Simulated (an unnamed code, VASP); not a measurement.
# Cross-check of HfO2 between VASP and the unnamed code, part 3 of 3

Aim: how closely do two programs agree when they are given the same cell, functional and k mesh? The cell is taken from a series of runs on this material, whose earlier steps may have relaxed, scaled, displaced or heated it; both programs get it as it stands.

VASP 6.6.1 and the unnamed code.

So far: The starting structure; the unnamed code: zone-centre phonons, PBE, pair 1; VASP: zone-centre phonons, PBE, pair 1; Differences; What the set-up changes.

## Step 6: VASP: zone-centre phonons, PBE, pair 2

Level of this step: PBE; plane waves and PAW (Hf_pv, O) (VASP).

Second derivatives magnify differences that forces hide, and they need a tight electronic threshold.

File INCAR:

```
SYSTEM = HfO2
PREC = Accurate
ENCUT = 600
EDIFF = 1E-08
NELM = 120
ISMEAR = 0
SIGMA = 0.01
LREAL = .FALSE.
ALGO = Normal
GGA = PE
NBANDS = 17
LASPH = .TRUE.
LORBIT = 11
LWAVE = .FALSE.
LCHARG = .FALSE.
ISIF = 2
LDIPOL = .TRUE.
IDIPOL = 3
DIPOL = 0.5 0.5 0.353
LVHAR = .TRUE.
IBRION = 8
GGA_COMPAT = .FALSE.
EFERMI = MIDGAP
NELMDL = -8
KPAR = 2
```

File POSCAR:

```
HfO2
1.0
    3.2198594457      0.0000000000      0.0000000000
   -1.6099297228      2.8166465420      0.0000000000
    0.0000000000      0.0000000000     28.3080000000
Hf O
1 2
Direct
    0.0000000000      0.0000000000      0.3532570298
    0.3328421566      0.6656843133      0.3877943207
    0.6671578433      0.3343156867      0.3187197389
```

File KPOINTS:

```
Automatic mesh
0
Gamma
9 9 1
0 0 0
```

Potentials, in the order of the species: Hf_pv and O (PBE family, release 64).

Run with:

```
mpirun -np 2 vasp_std
```

Numbers of over 12 decimals in the logs are rounded to 6 here.

What it wrote:

```text
[... set-up lines as in an earlier step ...]
 entering main loop
       N       E                     dE             d eps       ncg     rms          rms(c)
DAV:   1     0.154394000385E+03    0.15439E+03   -0.10701E+04  1058   0.106E+03
DAV:   2    -0.129158622371E+02   -0.16731E+03   -0.16036E+03  1177   0.226E+02
DAV:   3    -0.349815955799E+02   -0.22066E+02   -0.22002E+02   987   0.858E+01
DAV:   4    -0.353586028042E+02   -0.37701E+00   -0.37610E+00  1257   0.127E+01
[...]
DAV:  28    -0.298389853414E+02   -0.19909E-07    0.86984E-11   904   0.451E-05    0.117E-05
DAV:  29    -0.298389853532E+02   -0.11821E-07    0.12850E-10   751   0.375E-05    0.514E-06
DAV:  30    -0.298389853568E+02   -0.35934E-08    0.19658E-10   862   0.167E-05
   1 F= -.29838985E+02 E0= -.29838985E+02  d E =0.000000E+00
 Linear response reoptimize wavefunctions to high precision
DAV:   1    -0.298389853569E+02   -0.91859E-10    0.19510E-10   775   0.103E-05
 Linear response DOF=           6
 Linear response progress:
  Degree of freedom:   1/  6
[...]
RMM:  13    -0.363762190164E+00   -0.68388E-07   -0.15255E-07  1630   0.129E-04    0.245E-05
RMM:  14    -0.363762192568E+00   -0.24032E-08   -0.21324E-07  1648   0.122E-04    0.492E-06
RMM:  15    -0.363762191854E+00    0.71307E-09   -0.61261E-08  1640   0.120E-04    0.245E-06
 first order change of Fermi-energy  -0.46689E-01
 force on displaced ion       2 direction 2 :  -0.000  -9.023   0.177
 Linear response progress:
  Degree of freedom:   6/  6
       N       E                     dE             d eps       ncg     rms          rms(c)
RMM:   1    -0.398752470241E+00   -0.39875E+00    0.28372E-01  2079   0.392E+00
RMM:   2    -0.384273933258E+00    0.14479E-01   -0.10332E-02  1494   0.706E-01    0.752E-01
RMM:   3    -0.384824560755E+00   -0.55063E-03   -0.42203E-03  1456   0.335E-01    0.464E-01
RMM:   4    -0.385945807526E+00   -0.11212E-02   -0.18219E-03  1513   0.239E-01    0.127E-01
[...]
RMM:  24    -0.385749469086E+00   -0.23195E-07    0.15293E-08  1640   0.135E-04    0.814E-07
RMM:  25    -0.385749481751E+00   -0.12665E-07    0.98792E-09  1625   0.135E-04    0.729E-07
RMM:  26    -0.385749488846E+00   -0.70950E-08   -0.22689E-09  1587   0.135E-04    0.258E-07
 first order change of Fermi-energy  -0.29508E+01
 force on displaced ion       2 direction 3 :   0.000   0.216 -14.079
 Linear response finished
```

From OUTCAR (step 6):

```text
  Total        0.1164421     -0.6279945     -0.4997660     -0.0000000      0.0068951      0.0000000
  in kB        0.7266784     -3.9191149     -3.1188814     -0.0000000      0.0430300      0.0000000
  external PRESSURE =      -2.1037726 kB  Pullay stress =       0.0000000 kB

 POSITION                                       TOTAL-FORCE (eV/Angst)
 -----------------------------------------------------------------------------------
      0.00000      0.00000     10.00000         0.000000     -0.000000     -0.000000
     -0.00000      1.87500     10.97768         0.000000      0.003426     -0.211758
      1.60993      0.94165      9.02232        -0.000000     -0.003426      0.211758
 -----------------------------------------------------------------------------------
    total drift:                                0.000000      0.000000      0.000003

[... 1 part as in an earlier step ...]

[... 1 further part left out ...]
```

## Step 7: unnamed code: zone-centre phonons, PBE, pair 2

The same cell, functional and mesh now go to the unnamed code, which takes its cutoff from its data sets.

The cell is taken from a series of runs on this material, whose earlier steps may have relaxed, scaled, displaced or heated it; both programs get it as it stands.

File input.yaml:

```yaml
crystal:
  lattice:
    - [3.2198594457, 0.0, 0.0]
    - [-1.6099297228, 2.816646542, 0.0]
    - [0.0, 0.0, 28.308]
  atoms:
    - { symbol: Hf, position: [0.0, 0.0, 0.3532570298] }
    - { symbol: O, position: [0.3328421566, 0.6656843133, 0.3877943207] }
    - { symbol: O, position: [0.6671578434, 0.3343156867, 0.3187197389] }
  periodic: [true, true, false]
kpoints:
  mp_grid: { grid: [9, 9, 1] }
hamiltonian:
  xc: pbe
  pseudopotentials: { kind: paw, paw: { folder: soft_1 } }
scf:
  occupations: { method: fixed }
output:
  eigenvalues: true
phonons:
  method: dfpt
```

Run with:

```
dft run input.yaml --threads 4 --pin off --max-ram 16384MiB --backend cpu --events-out ev --progress --plain --runs-dir out
```

What it wrote:

```text
[...]
Crystal: 3 atoms, lattice volume = 256.731 Å³
Basis set: ecut = 420 eV, 5099 PW (Γ), exchange–correlation on 48×48×384 points (8 copies of the dense FFT grid, shifted against one another)
Bands: 23, of which v1, the nominal top of the filled ones, is band 19 counted from 1 (18 counted from 0)
Symmetry: 4 space group operations
[...]
k-point 2: bands = [... 15 lower, -10.7051, -9.4381, -8.5799, -8.0091, -2.8532, -1.7569, -1.5242, -0.2116]
  k-point 24: bands = [... 15 lower, -10.3188, -9.3504, -9.1567, -8.0394, -2.4086, -2.0713, -1.0247, 1.2722]
[...]
ASR residual: 3.398e-5 → 0.000e0 eV/Å²; symmetrization residual: 3.515e-6 eV/Å²
[...]
ASR residual per site (eV/Å²): 9.11e-6 3.40e-5 3.30e-5
  Γ frequencies (cm⁻¹): 0.00 0.00 0.00 259.91 270.18 504.75 511.43 527.82 542.47
[...]
[key lines of the parts left out:]
SCF converged after 12 iterations
Free energy (F): -16861.837370 eV
Fermi energy:    -7.901878 eV
```

Run time: 50 s. Hardware: 4 threads of Arm Neoverse V1, shared host; peak memory 0.93 GiB.

## Step 8: Differences

What differs besides the data sets and the points named for the pairs above, as far as they apply: the data sets hold 38 valence electrons in the unnamed code (on its PAW soft_1 files) and 22 in VASP. Total energies have different zeros and are not compared.

The two programs side by side:

```csv
quantity,unnamed code,VASP,difference
frequency 1 of the sorted lists (cm⁻¹),0.0,-42.6,+42.6
```

That frequency is where the two lists differ most. Here are all the zone-centre modes by rising frequency (cm⁻¹; imaginary ones negative). Three are rigid translations and should lie at zero:

```csv
program,modes
unnamed code,"0.0, 0.0, 0.0, 259.9, 270.2, 504.8, 511.4, 527.8, 542.5"
VASP,"-42.6, -0.1, -0.1, 257.3, 267.7, 486.4, 500.3, 507.5, 542.7"
```

Not compared: the zone-centre modes one by one (VASP has an acoustic mode far from zero). Where the cell holds vacuum, a pressure given here is an average over it and none of the material.

## Step 9: unnamed code: zone-centre phonons, PBE, pair 3

Second derivatives magnify differences that forces hide, and they need a tight electronic threshold.

The cell is taken from a series of runs on this material, whose earlier steps may have relaxed, scaled, displaced or heated it; both programs get it as it stands.

input.yaml, the sections that differ from step 7:

```yaml
crystal:
  lattice:
    - [3.2523832784, 0.0, 0.0]
    - [-1.6261916392, 2.7884800765, 0.0]
    - [0.0, 0.0, 28.308]
  atoms:
    - { symbol: Hf, position: [0.0, 0.0, 0.3532570298] }
    - { symbol: O, position: [0.3338503478, 0.6677006955, 0.3877943463] }
    - { symbol: O, position: [0.6661496522, 0.3322993045, 0.3187197133] }
  periodic: [true, true, false]
# kpoints, hamiltonian, scf, output, phonons: as in step 7
```

What it wrote:

```text
[...]
Crystal: 3 atoms, lattice volume = 256.731 Å³
Basis set: ecut = 420 eV, 5103 PW (Γ), exchange–correlation on 48×48×384 points (8 copies of the dense FFT grid, shifted against one another)
Bands: 23, of which v1, the nominal top of the filled ones, is band 19 counted from 1 (18 counted from 0)
Symmetry: 4 space group operations
[...]
k-point 2: bands = [... 15 lower, -10.6891, -9.4180, -8.6448, -7.9882, -2.8519, -1.8037, -1.4983, -0.1700]
  k-point 24: bands = [... 15 lower, -10.3244, -9.2728, -9.2090, -8.0371, -2.3933, -2.0106, -1.2090, 1.1625]
[...]
ASR residual: 1.306e-4 → 0.000e0 eV/Å²; symmetrization residual: 4.541e-6 eV/Å²
[...]
ASR residual per site (eV/Å²): 1.31e-4 4.91e-5 5.46e-5
  Γ frequencies (cm⁻¹): 0.00 0.00 0.00 260.01 270.07 504.75 511.41 527.82 542.49
[...]
[key lines of the parts left out:]
SCF converged after 11 iterations
Free energy (F): -16861.837373 eV
Fermi energy:    -7.900276 eV
```

Wall time 48 s (4 threads of Arm Neoverse V1, shared host); peak memory 0.94 GiB.

## Step 10: VASP: zone-centre phonons, PBE, pair 3

The same cell, functional and mesh now go to VASP, with its own data sets.

INCAR is that of step 6.

File POSCAR:

```
HfO2
1.0
    3.2523832784      0.0000000000      0.0000000000
   -1.6261916392      2.7884800765      0.0000000000
    0.0000000000      0.0000000000     28.3080000000
Hf O
1 2
Direct
    0.0000000000      0.0000000000      0.3532570298
    0.3338503478      0.6677006955      0.3877943463
    0.6661496522      0.3322993045      0.3187197133
```

KPOINTS is that of step 6.

Run with:

```
mpirun -np 2 vasp_std
```

What it wrote:

```text
[... set-up lines as in an earlier step ...]
 entering main loop
       N       E                     dE             d eps       ncg     rms          rms(c)
DAV:   1     0.155232330635E+03    0.15523E+03   -0.10599E+04  1050   0.105E+03
DAV:   2    -0.131024817346E+02   -0.16833E+03   -0.16207E+03  1199   0.223E+02
DAV:   3    -0.350199704137E+02   -0.21917E+02   -0.21853E+02  1006   0.849E+01
DAV:   4    -0.353588570480E+02   -0.33889E+00   -0.33812E+00  1261   0.121E+01
[...]
DAV:  28    -0.298389708506E+02   -0.20786E-07    0.93000E-11   913   0.457E-05    0.132E-05
DAV:  29    -0.298389708623E+02   -0.11696E-07    0.14519E-10   762   0.371E-05    0.520E-06
DAV:  30    -0.298389708660E+02   -0.36262E-08    0.19518E-10   865   0.166E-05
   1 F= -.29838971E+02 E0= -.29838971E+02  d E =0.000000E+00
 Linear response reoptimize wavefunctions to high precision
DAV:   1    -0.298389708659E+02    0.18872E-10    0.18909E-10   807   0.104E-05
 Linear response DOF=           6
 Linear response progress:
  Degree of freedom:   1/  6
[...]
RMM:  12    -0.363699535478E+00   -0.33275E-07   -0.21765E-07  1655   0.241E-04    0.826E-06
RMM:  13    -0.363699549034E+00   -0.13556E-07   -0.15579E-07  1675   0.227E-04    0.948E-06
RMM:  14    -0.363699558678E+00   -0.96438E-08   -0.67861E-08  1624   0.226E-04    0.158E-06
 first order change of Fermi-energy   0.54925E+00
 force on displaced ion       2 direction 2 :   0.000  -9.368  -0.204
 Linear response progress:
  Degree of freedom:   6/  6
       N       E                     dE             d eps       ncg     rms          rms(c)
RMM:   1    -0.398828599567E+00   -0.39883E+00    0.28298E-01  2078   0.392E+00
RMM:   2    -0.384274133126E+00    0.14554E-01   -0.10329E-02  1496   0.707E-01    0.752E-01
RMM:   3    -0.384824390990E+00   -0.55026E-03   -0.42277E-03  1455   0.336E-01    0.464E-01
RMM:   4    -0.385945570161E+00   -0.11212E-02   -0.18267E-03  1513   0.240E-01    0.126E-01
[...]
RMM:  26    -0.385749097955E+00   -0.67512E-08   -0.10509E-07  1624   0.261E-04    0.442E-07
RMM:  27    -0.385749103548E+00   -0.55929E-08   -0.12112E-07  1649   0.261E-04    0.146E-07
RMM:  28    -0.385749106383E+00   -0.28350E-08   -0.95160E-08  1591   0.260E-04    0.167E-07
 first order change of Fermi-energy  -0.29367E+01
 force on displaced ion       2 direction 3 :   0.000  -0.201 -14.080
 Linear response finished
```

Parts of OUTCAR (step 10):

```text
  Total       -0.6233116      0.1118205     -0.4996613      0.0000000     -0.0067766      0.0000000
  in kB       -3.8898903      0.6978361     -3.1182280      0.0000000     -0.0422905      0.0000000
  external PRESSURE =      -2.1034274 kB  Pullay stress =       0.0000000 kB

 POSITION                                       TOTAL-FORCE (eV/Angst)
 -----------------------------------------------------------------------------------
      0.00000      0.00000     10.00000         0.000000      0.000000     -0.000000
      0.00000      1.86187     10.97768         0.000000     -0.003375     -0.211748
      1.62619      0.92661      9.02232        -0.000000      0.003375      0.211748
 -----------------------------------------------------------------------------------
    total drift:                                0.000000     -0.000000      0.000003

[... 1 part as in an earlier step ...]

[... 1 further part left out ...]
```

## Step 11: Side by side

What differs besides the data sets and the points named for the pairs above, as far as they apply: the data sets hold 38 valence electrons in the unnamed code (on its PAW soft_1 files) and 22 in VASP. Total energies have different zeros and are not compared.

The two programs side by side:

| quantity | unnamed code | VASP | difference |
| --- | --- | --- | --- |
| frequency 1 of the sorted lists (cm⁻¹) | 0.0 | -42.6 | +42.6 |

That frequency is where the two lists differ most. Here are all the zone-centre modes by rising frequency (cm⁻¹; imaginary ones negative). Three are rigid translations and should lie at zero:

```csv
program,modes
unnamed code,"0.0, 0.0, 0.0, 260.0, 270.1, 504.8, 511.4, 527.8, 542.5"
VASP,"-42.6, -0.2, 0.0, 257.2, 267.8, 486.4, 500.4, 507.3, 542.8"
```

Not compared: the zone-centre modes one by one (VASP has an acoustic mode far from zero). Where the cell holds vacuum, a pressure given here is an average over it and none of the material.

## Step 12: Summary of results

| Quantity | Value |
| --- | --- |
| difference in frequency 1 of the sorted lists (zone-centre phonons, PBE, pair 1) | 43 cm⁻¹ |
| difference in frequency 1 of the sorted lists (zone-centre phonons, PBE, pair 2) | 43 cm⁻¹ |
| difference in frequency 1 of the sorted lists (zone-centre phonons, PBE, pair 3) | 43 cm⁻¹ |

**Reading.** The difference in frequency 1 of the sorted lists is 43 cm⁻¹ (zone-centre phonons, PBE, pair 1). The data sets hold unlike numbers of valence electrons (38 in the unnamed code and 22 in VASP), so part of the differences may come from the potentials. Zone-centre phonons, PBE, pair 1, VASP with the data sets Hf_sv and O: the difference in frequency 1 of the sorted lists goes from 43 to 239 cm⁻¹. What causes the difference of the zone-centre phonons, PBE, pair 2 pair stays open here. What causes the difference of the zone-centre phonons, PBE, pair 3 pair stays open here. How closely two codes agree says nothing of how well the functional describes the real material.

## A fault in the set-up: the dipole correction in a response run

Step 3, named below, is in an earlier part.

The input of VASP's phonon run in step 6 combines linear response (IBRION = 8) with the dipole correction (LDIPOL). VASP doesn't warn of that, but in this version the combination can spoil the modes that move atoms along the normal. The modes show it: a free slab can be moved in any direction at no cost, so three of them must be zero, yet only two lie within 10 cm⁻¹ of zero.

The rerun leaves the dipole correction out. Changes to INCAR:

```diff
-LDIPOL = .TRUE.
-IDIPOL = 3
-DIPOL = 0.5 0.5 0.353
-LVHAR = .TRUE.
-KPAR = 2
+KPAR = 4
```

KPAR shares the k points among the ranks. Before and after:

| run | LDIPOL |
| --- | --- |
| first run | on |
| rerun | off |
| finite displacements | on |

The modes in cm⁻¹, with imaginary ones negative and each column sorted, so that a row need not be the same vibration throughout:

| no. | first run | rerun | finite displacements | unnamed code, unchanged |
| --- | --- | --- | --- | --- |
| 1 | -42.6 | -0.1 | -0.1 | 0.0 |
| 2 | -0.1 | -0.1 | -0.1 | 0.0 |
| 3 | -0.1 | 0.0 | 0.0 | 0.0 |
| 4 | 257.3 | 257.4 | 257.3 | 259.9 |
| 5 | 267.7 | 267.7 | 267.9 | 270.2 |
| 6 | 486.4 | 500.4 | 500.6 | 504.8 |
| 7 | 500.3 | 507.5 | 507.4 | 511.4 |
| 8 | 507.5 | 522.9 | 529.0 | 527.8 |
| 9 | 542.7 | 541.5 | 541.2 | 542.5 |

Finite displacements (IBRION = 6) are an independent check, and do work with the dipole correction. Row by row, the rerun and that check differ by at most 6.1 cm⁻¹. The first run was on 2 MPI ranks of Intel Xeon 6975P-C (Granite Rapids), shared host. The new runs used another build of VASP 6.6.1, on 4 MPI ranks of AMD EPYC (Zen 3) in a virtual machine, shared host.

The same test was made on these other runs of the study (modes are numbered from the lowest):

| run | quantity | first | rerun |
| --- | --- | --- | --- |
| PBE phonon run, Hf_pv + O, first cell vector 3.252 Å (step 3) | mode 1 (cm⁻¹) | -42.7 | -0.3 |
|  | mode 7 (cm⁻¹) | 500.3 | 514.1 |
| PBE phonon run, Hf_sv + O, first cell vector 3.252 Å | mode 1 (cm⁻¹) | -239.2 | -0.3 |
|  | mode 6 (cm⁻¹) | 401.3 | 503.3 |
| PBE phonon run, Hf_pv + O, first cell vector 3.252 Å (step 10) | mode 1 (cm⁻¹) | -42.6 | -0.2 |
|  | mode 8 (cm⁻¹) | 507.3 | 522.9 |

The run with the data sets Hf_sv and O had the dipole correction on too, so the difference in frequency given for it above doesn't measure what the data sets change. Row by row, its rerun and the unnamed code differ most at no. 4 (269.7 against 262.6 cm⁻¹) and no. 5 (289.1 against 281.4 cm⁻¹).

Row by row, the first run and the rerun differ most at no. 1 (-42.6 against -0.1 cm⁻¹), no. 6 (486.4 against 500.4 cm⁻¹) and no. 8 (507.5 against 522.9 cm⁻¹). Row by row, the rerun and the unnamed code differ by at most 5.0 cm⁻¹. These values supersede the first ones. Other numbers and conclusions that rest on the first run may be off too.

[Lines on the potential files, build, host, timing and source positions are cut from VASP's logs without a mark.]

[Logs are printed without paths, hosts, clocks, repeated set-up lines and the standing remarks that a program may print on its own settings, such as how far it seeks lower states.]

[Hosts, paths, dates, database ids (printed as entryN), source tags and the programs' standing remarks are cut or masked in the printed files.]

[VASP runs that did not converge can be left out without a line of their own.]
